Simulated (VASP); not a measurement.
# A VASP study of Cr2SbP (r2SCAN + D3(BJ) + U): structure first, properties next, part 6 of 6

Wanted: the relaxed cell of Cr2SbP and its properties. The cell is invented: it takes the structure of a Materials Project entry for Cr2SbAs (space group 187 there), with some of its atoms replaced by other elements, volume scaled by an estimate. It may not be a known or stable phase.

VASP 6.6.1, plane waves and PAW; the level of theory is named at each step.

So far, moment of the cell, from the last line of the log (μB): step 2 (rough relaxation of the start cell) 7.12; step 3 (full relaxation (r2SCAN + D3(BJ) + U)) 7.31; step 6 (density of states (r2SCAN + D3(BJ) + U)) 7.18. The relaxed cell has a = 3.577, c = 7.117 Å (conventional setting).

## 7. Band structure (r2SCAN + D3(BJ) + U + SOC)

This step: r2SCAN with D3(BJ), DFT+U (Cr d 6.2 eV), spin-orbit coupling, spin-polarised from a ferromagnetic start; plane waves and PAW (Sb, Cr_pv, P); invented cell (VASP 6.6.1).

The mesh alone shows little of the dispersion and can miss band extrema, so KPOINTS_OPT adds a path through the symmetry points after the self-consistent cycle. Spin-orbit coupling needs spinors and the noncollinear program, where each band holds one electron.

Contents of INCAR:

```
SYSTEM = Cr2SbP
PREC = Accurate
ENCUT = 400
EDIFF = 1E-06
NELM = 100
ISMEAR = -1
SIGMA = 0.05
LREAL = .FALSE.
ALGO = Normal
METAGGA = R2SCAN
IVDW = 12
VDW_S6 = 1
VDW_S8 = 0.78981345
VDW_A1 = 0.49484001
VDW_A2 = 5.73083694
LASPH = .TRUE.
LNONCOLLINEAR = .TRUE.
MAGMOM = 0 0 -0.176 0 0 3.981 0 0 3.981 0 0 -0.478
NBANDS = 46
GGA_COMPAT = .FALSE.
LSORBIT = .TRUE.
LORBMOM = .TRUE.
ISYM = -1
LDAU = .TRUE.
LDAUTYPE = 2
LDAUL = -1 2 -1
LDAUU = 0 6.2 0
LDAUJ = 0 0 0
LDAUPRINT = 1
LMAXMIX = 4
LORBIT = 11
LWAVE = .FALSE.
LCHARG = .FALSE.
KPAR = 2
```

Contents of POSCAR:

```
Cr2SbP
1.0
    3.5773215348     -0.0000000376      0.0000000000
   -1.7886603286      3.0980508534      0.0000000000
    0.0000000000      0.0000000000      7.1173283687
Sb Cr P
1 2 1
Direct
    0.0000000000      0.0000000000      0.0000000000
    0.6666666700      0.3333333300      0.7078437096
    0.6666666700      0.3333333300      0.2921562904
    0.3333333300      0.6666666700      0.5000000000
```

Contents of KPOINTS:

```
Automatic mesh
0
Gamma
6 6 3
0 0 0
```

Contents of KPOINTS_OPT:

```
Line mode
16
Line-mode
Reciprocal
  0.00000000   0.00000000   0.00000000 GAMMA
  0.50000000   0.00000000   0.00000000 M

  0.50000000   0.00000000   0.00000000 M
  0.33333333   0.33333333   0.00000000 K

  0.33333333   0.33333333   0.00000000 K
  0.00000000   0.00000000   0.00000000 GAMMA

  0.00000000   0.00000000   0.00000000 GAMMA
  0.00000000   0.00000000   0.50000000 A

  0.00000000   0.00000000   0.50000000 A
  0.50000000   0.00000000   0.50000000 L

  0.50000000   0.00000000   0.50000000 L
  0.33333333   0.33333333   0.50000000 H

  0.33333333   0.33333333   0.50000000 H
  0.00000000   0.00000000   0.50000000 A

  0.50000000   0.00000000   0.50000000 L
  0.50000000   0.00000000   0.00000000 M

  0.33333333   0.33333333   0.00000000 K
  0.33333333   0.33333333   0.50000000 H
```

Potentials, in the order of the species: Sb, Cr_pv and P (PBE family, release 64).

On the command line:

```
$ mpirun -np 2 vasp_ncl
```

The program printed:

```text
[... set-up lines as in an earlier step ...]
 entering main loop
       N       E                     dE             d eps       ncg     rms          rms(c)
DAV:   1     0.292568313871E+03    0.29257E+03   -0.15881E+04 11752   0.123E+03
DAV:   2    -0.347077973556E+02   -0.32728E+03   -0.31655E+03 10530   0.397E+02
DAV:   3    -0.614000706056E+02   -0.26692E+02   -0.25756E+02 13350   0.113E+02
DAV:   4    -0.624644014132E+02   -0.10643E+01   -0.10573E+01 11856   0.214E+01
[...]
DAV:  98    -0.594398468584E+02    0.12828E-02   -0.50057E-02  9960   0.147E+00    0.109E-01
DAV:  99    -0.594396202005E+02    0.22666E-03   -0.25704E-02  9948   0.112E+00    0.104E-01
DAV: 100    -0.594393652096E+02    0.25499E-03   -0.28391E-02  9942   0.112E+00
 -----------------------------------------------------------------------------
|                                                                             |
|           W    W    AA    RRRRR   N    N  II  N    N   GGGG   !!!           |
|           W    W   A  A   R    R  NN   N  II  NN   N  G    G  !!!           |
|           W    W  A    A  R    R  N N  N  II  N N  N  G       !!!           |
|           W WW W  AAAAAA  RRRRR   N  N N  II  N  N N  G  GGG   !            |
|           WW  WW  A    A  R   R   N   NN  II  N   NN  G    G                |
|           W    W  A    A  R    R  N    N  II  N    N   GGGG   !!!           |
|                                                                             |
|     The electronic self-consistency was not achieved in the given           |
|     number of steps (NELM). The forces and other quantities evaluated       |
|     might not be reliable so examine the results carefully. If you find     |
|     spurious results, we suggest increasing NELM, if you were close to      |
|     convergence or switching to a different ALGO or adjusting the           |
|     density mixing parameters otherwise.                                    |
|                                                                             |
 -----------------------------------------------------------------------------

   1 F= -.60429290E+02 E0= -.60420848E+02  d E =-.168823E-01  mag=    -0.0005     0.0006     7.2151
 Start KPOINTS_OPT (optional k-point list driver)
k-point batch [1-108\144]
       N       E                     dE             ncg
DAV:   1    -0.833156069303E+03   -0.68447E+05    11784
DAV:   2    -0.370076248061E+05   -0.36174E+05    11084
DAV:   3    -0.393140590603E+05   -0.23064E+04    12562
DAV:   4    -0.393917282213E+05   -0.77669E+02    11670
[...]
DAV:   8    -0.393944252292E+05   -0.12596E-03    11648
DAV:   9    -0.393944252356E+05   -0.64182E-05     8986
DAV:  10    -0.393944252363E+05   -0.75280E-06     8650
k-point batch [109-144\144]
       N       E                     dE             ncg
DAV:   1     0.387359848439E+05   -0.35663E+05     3944
DAV:   2     0.271372214979E+05   -0.11599E+05     3562
DAV:   3     0.263678145840E+05   -0.76941E+03     4130
DAV:   4     0.263436684541E+05   -0.24146E+02     3868
DAV:   5     0.263428935027E+05   -0.77495E+00     5458
DAV:   6     0.263428732832E+05   -0.20220E-01     3968
DAV:   7     0.263428721981E+05   -0.10852E-02     4810
DAV:   8     0.263428721803E+05   -0.17754E-04     3896
DAV:   9     0.263428721795E+05   -0.82647E-06     2944
```

Elapsed: 63 min, on 2 MPI ranks of Intel Xeon 6975P-C (Granite Rapids), shared host; peak memory 1.6 GiB.

From OUTCAR (step 7):

```text
atom =   2  type =  2  l = 2

 onsite density matrix

spin component  1

  0.8502 -0.0003  0.0000  0.0953  0.0002      0.0000  0.0028  0.0000  0.0000  0.0001
 -0.0003  0.7313 -0.0001  0.0006  0.0956     -0.0028  0.0000  0.0000  0.0062  0.0000
  0.0000 -0.0001  0.9147 -0.0000  0.0000     -0.0000 -0.0000  0.0000  0.0000  0.0000
  0.0953  0.0006 -0.0000  0.7319 -0.0004     -0.0000 -0.0062 -0.0000 -0.0000  0.0028
  0.0002  0.0956  0.0000 -0.0004  0.8500     -0.0001 -0.0000 -0.0000 -0.0028 -0.0000

spin component  2

 -0.0000  0.0032  0.0002  0.0000 -0.0001      0.0000  0.0000 -0.0000 -0.0032 -0.0000
 -0.0030 -0.0000  0.0000 -0.0005  0.0000      0.0000 -0.0005 -0.0053  0.0000 -0.0030
 -0.0001 -0.0000  0.0000 -0.0049  0.0000     -0.0000  0.0049 -0.0001  0.0000  0.0002
  0.0000 -0.0005  0.0053 -0.0000 -0.0030      0.0030 -0.0000  0.0000  0.0004  0.0000
 -0.0000  0.0000  0.0000  0.0032 -0.0000     -0.0000  0.0032 -0.0002  0.0000 -0.0001

spin component  3

 -0.0000 -0.0030 -0.0001  0.0000 -0.0000     -0.0000 -0.0000  0.0000 -0.0030  0.0000
  0.0032 -0.0000 -0.0000 -0.0005  0.0000     -0.0000  0.0005 -0.0049  0.0000 -0.0032
  0.0002  0.0000  0.0000  0.0053  0.0000      0.0000  0.0053  0.0001 -0.0000  0.0002
  0.0000 -0.0005 -0.0049 -0.0000  0.0032      0.0032 -0.0000 -0.0000 -0.0004 -0.0000
 -0.0001  0.0000  0.0000 -0.0030 -0.0000      0.0000  0.0030 -0.0002 -0.0000  0.0001

spin component  4

  0.0262  0.0000  0.0000 -0.0223 -0.0000     -0.0000  0.0001 -0.0000 -0.0000 -0.0001
  0.0000  0.0469 -0.0000 -0.0000 -0.0223     -0.0001 -0.0000 -0.0000 -0.0003 -0.0000
  0.0000 -0.0000  0.0154 -0.0000  0.0000      0.0000  0.0000 -0.0000 -0.0000  0.0000
 -0.0223 -0.0000 -0.0000  0.0469  0.0000      0.0000  0.0003  0.0000  0.0000  0.0001
 -0.0000 -0.0223  0.0000  0.0000  0.0262      0.0001  0.0000 -0.0000 -0.0001  0.0000

 occupancies and eigenvectors

  o =  0.0118  v = -0.0034 -0.0000  0.0000  0.0053 -0.0000 -0.0048 -0.3822 -0.0003 -0.0032 -0.5932      0.0000  0.0053  0.0000  0.0000 -0.0034 -0.5957 -0.0020 -0.0001 -0.3835 -0.0032
  o =  0.0120  v = -0.0000 -0.0000 -0.0022 -0.0000 -0.0000  0.2796 -0.3375 -0.0003  0.1771 -0.5322      0.0000  0.0000 -0.0042  0.0000 -0.0001  0.5265  0.1733  0.0001  0.3336  0.2735
  o =  0.0153  v = -0.0006  0.0001 -0.0000  0.0068 -0.0000 -0.0002 -0.0000  0.9999  0.0001 -0.0004      0.0000 -0.0068  0.0001  0.0001  0.0006  0.0000  0.0000  0.0096  0.0000  0.0001
  o =  0.0610  v = -0.0039  0.0000  0.0013 -0.0038  0.0000  0.0648 -0.5352  0.0002 -0.1023  0.3453      0.0000 -0.0039  0.0006 -0.0000 -0.0038  0.4060 -0.1067  0.0002 -0.6315  0.0678
  o =  0.0612  v = -0.0008 -0.0000 -0.0065 -0.0008  0.0000 -0.3390 -0.3504 -0.0000  0.5350  0.2232      0.0000 -0.0007 -0.0029  0.0000 -0.0008 -0.0757  0.5379 -0.0002  0.1214 -0.3411
[...]
36       9.0304      0.00000
    ...

 Edisp (eV)   -0.98992

  Total       0.01869     0.01605    -0.21869    -0.00231    -0.00047    -0.00534
  in kB       0.37961     0.32602    -4.44194    -0.04685    -0.00946    -0.10852
  external pressure =       -1.25 kB  Pullay stress =        0.00 kB

 POSITION                                       TOTAL-FORCE (eV/Angst)
 -----------------------------------------------------------------------------------
      0.00000      0.00000      0.00000        -0.000606      0.000048      0.001920
      1.78866      1.03268      5.03796        -0.001215      0.002201      0.061445
      1.78866      1.03268      2.07937         0.000055     -0.000947     -0.061801
      0.00000      2.06537      3.55866         0.001766     -0.001301     -0.001564
 -----------------------------------------------------------------------------------
    total drift:                                0.002943      0.000032     -0.001408

  FREE ENERGIE OF THE ION-ELECTRON SYSTEM (eV)
  ---------------------------------------------------
  free  energy   TOTEN  =       -60.4292895290 eV

  energy  without entropy=      -60.4124071808  energy(sigma->0) =      -60.42084835

 orbital moment (x)

 # of ion     p       d       tot
 ----------------------------------------
  1        -0.000   0.000  -0.000
  2        -0.000   0.000   0.000
  3         0.000   0.000   0.000
  4         0.000   0.000   0.000
 ----------------------------------------
           -0.000   0.000   0.000

 orbital moment (y)

 # of ion     p       d       tot
 ----------------------------------------
  1         0.000  -0.000   0.000
  2         0.000   0.000   0.000
  3        -0.000   0.000   0.000
  4        -0.000   0.000  -0.000
 ----------------------------------------
            0.000   0.000   0.000

 orbital moment (z)

 # of ion     p       d       tot
 ----------------------------------------
  1         0.002   0.000   0.002
  2        -0.000  -0.012  -0.012
  3        -0.000  -0.012  -0.012
  4        -0.001   0.000  -0.001
 ----------------------------------------
            0.000  -0.023  -0.023

 Spin-Orbit-Coupling matrix elements
 Ion:    1  E_soc:     -0.1283920
 Ion:    2  E_soc:     -0.0208640
 Ion:    3  E_soc:     -0.0208621
 Ion:    4  E_soc:     -0.0010603

 magnetization (x)
# of ion       s       p       d       tot
------------------------------------------
    1       -0.000   0.000  -0.000   0.000
    2        0.000   0.000   0.001   0.001
    3       -0.000  -0.000  -0.001  -0.002
    4        0.000   0.001   0.000   0.001
--------------------------------------------------
tot         -0.000   0.001  -0.001   0.000

 magnetization (y)
# of ion       s       p       d       tot
------------------------------------------
    1       -0.000   0.000   0.000   0.000
    2       -0.000  -0.000   0.000  -0.000
    3        0.000   0.000   0.000   0.001
    4        0.000  -0.000   0.000  -0.000
--------------------------------------------------
tot          0.000  -0.001   0.000  -0.000

 magnetization (z)
# of ion       s       p       d       tot
------------------------------------------
    1       -0.011  -0.197   0.003  -0.205
    2        0.045   0.020   3.902   3.967
    3        0.045   0.020   3.902   3.967
    4       -0.051  -0.426   0.000  -0.477
--------------------------------------------------
tot          0.029  -0.583   7.807   7.252

[... 4 parts as in an earlier step ...]

[... 11 further parts left out ...]
[key lines of the parts left out:]
E-fermi :   7.2331
```

EDIFF was not reached within NELM cycles, so the run counts as unconverged.

## 8. Results

```yaml
relaxed_volume: 19.72 Å³/atom
relaxed_conventional_cell_a_b_c: 3.577, 3.577, 7.117 Å; angles 90.0, 90.0, 120.0°
space_group_after_relaxing_within_0p02_a: P-6m2 (No. 187)
moment_of_the_cell_11x11x5_mesh: 7.18 μB
largest_site_moment_11x11x5_mesh: 3.97 μB on Cr2
band_gap: none, a metal
dos_at_the_fermi_level: 1.73 states/eV/cell
```

With r2SCAN + D3(BJ) + U, Cr2SbP relaxes to 19.72 Å³/atom in space group P-6m2, comes out as a metal and keeps moments of up to 3.97 μB (11×11×5 mesh). Not obtained: band structure (r2SCAN + D3(BJ) + U + SOC), because the run did not converge. Bands along the symmetry lines (r2SCAN + D3(BJ) + U), spin up: Of the bands kept, 3 cross the Fermi level on this path. Bands along the symmetry lines (r2SCAN + D3(BJ) + U), spin down: Of the bands kept, 2 cross the Fermi level on this path. Spin-orbit coupling is left out, and with elements this heavy it would split and shift bands near the Fermi level. The k-sampling is coarse for a metal, so the Fermi level, moments, pressures and the shape of the cell carry errors. Only the typed magnetic starts were tried, so the magnetic ground state may differ and with it the other results. In such a metal, moments, volume and the states at the Fermi level hinge on the chosen U. No search among competing phases was made. All values are for a static lattice at zero temperature.

## Getting the failed run to converge

The band run in step 7 didn't reach self-consistency in the 100 steps that NELM allowed. Late in its longest cycle it stood at:

```text
DAV:  98    -0.594398468584E+02    0.12828E-02   -0.50057E-02  9960   0.147E+00    0.109E-01
DAV:  99    -0.594396202005E+02    0.22666E-03   -0.25704E-02  9948   0.112E+00    0.104E-01
DAV: 100    -0.594393652096E+02    0.25499E-03   -0.28391E-02  9942   0.112E+00
```

VASP says so:

```text
 -----------------------------------------------------------------------------
|                                                                             |
|           W    W    AA    RRRRR   N    N  II  N    N   GGGG   !!!           |
|           W    W   A  A   R    R  NN   N  II  NN   N  G    G  !!!           |
|           W    W  A    A  R    R  N N  N  II  N N  N  G       !!!           |
|           W WW W  AAAAAA  RRRRR   N  N N  II  N  N N  G  GGG   !            |
|           WW  WW  A    A  R   R   N   NN  II  N   NN  G    G                |
|           W    W  A    A  R    R  N    N  II  N    N   GGGG   !!!           |
|                                                                             |
|     The electronic self-consistency was not achieved in the given           |
|     number of steps (NELM). The forces and other quantities evaluated       |
|     might not be reliable so examine the results carefully. If you find     |
|     spurious results, we suggest increasing NELM, if you were close to      |
|     convergence or switching to a different ALGO or adjusting the           |
|     density mixing parameters otherwise.                                    |
|                                                                             |
 -----------------------------------------------------------------------------
```

The first run and the new tries:

| run | outcome | wall time |
| --- | --- | --- |
| first run | not converged after 100 cycles | 63 min |
| the same settings | not converged after 100 cycles | 19 min |
| more electronic steps | not converged after 400 cycles | 67 min |
| gentler mixing of the density and more electronic steps | not converged after 400 cycles | 64 min |
| direct minimisation of the orbitals in place of density mixing and more electronic steps | converged after 92 cycles | 22 min |

The first run was on 2 MPI ranks of Intel Xeon 6975P-C (Granite Rapids), shared host. The new runs used another build of VASP 6.6.1, on 16 MPI ranks of AMD EPYC (Zen 3) in a virtual machine, shared host. The input that worked differs from the first in these lines:

```diff
-NELM = 100
+NELM = 400
-ALGO = Normal
+ALGO = All
-KPAR = 2
+KPAR = 16
+ISEARCH = 1
```

KPAR shares the k points among the ranks. Started by `mpirun -np 16 vasp_ncl`, it ends with:

```text
CGA:  92    -0.594377348338E+02   -0.96154E-06   -0.11486E-05  4968   0.466E-04   0.188E-04
 gam= 0.501 g(H,U,f)=  0.449E-04 0.165E-05 0.317E-07 ort(H,U,f) = 0.182E-04 0.568E-06 0.459E-07
 gam= 0.501 trial= 0.036  step=  0.0282 mean=  0.0357
 final diagonalization occupied
   1 F= -.60427659E+02 E0= -.60419223E+02  d E =-.168725E-01  mag=    -0.0005     0.0006     7.2161
```

Among its results: energy -60.4192 eV; no gap; pressure -0.14 GPa; moment of the cell 7.216 μB. A cycle that is hard to converge can have several self-consistent states close together, and this doesn't show that it found the lowest.

[Lines on the potential files, build, host, timing and source positions are cut from VASP's logs without a mark.]

[Logs are printed without paths, hosts, clocks, repeated set-up lines and the standing remarks that a program may print on its own settings, such as how far it seeks lower states.]

[Hosts, paths, dates, database ids (printed as entryN), source tags and the programs' standing remarks are cut or masked in the printed files.]

[In band tables of VASP the shares of atoms and orbitals are scaled to a sum of 1 inside the atoms' spheres.]
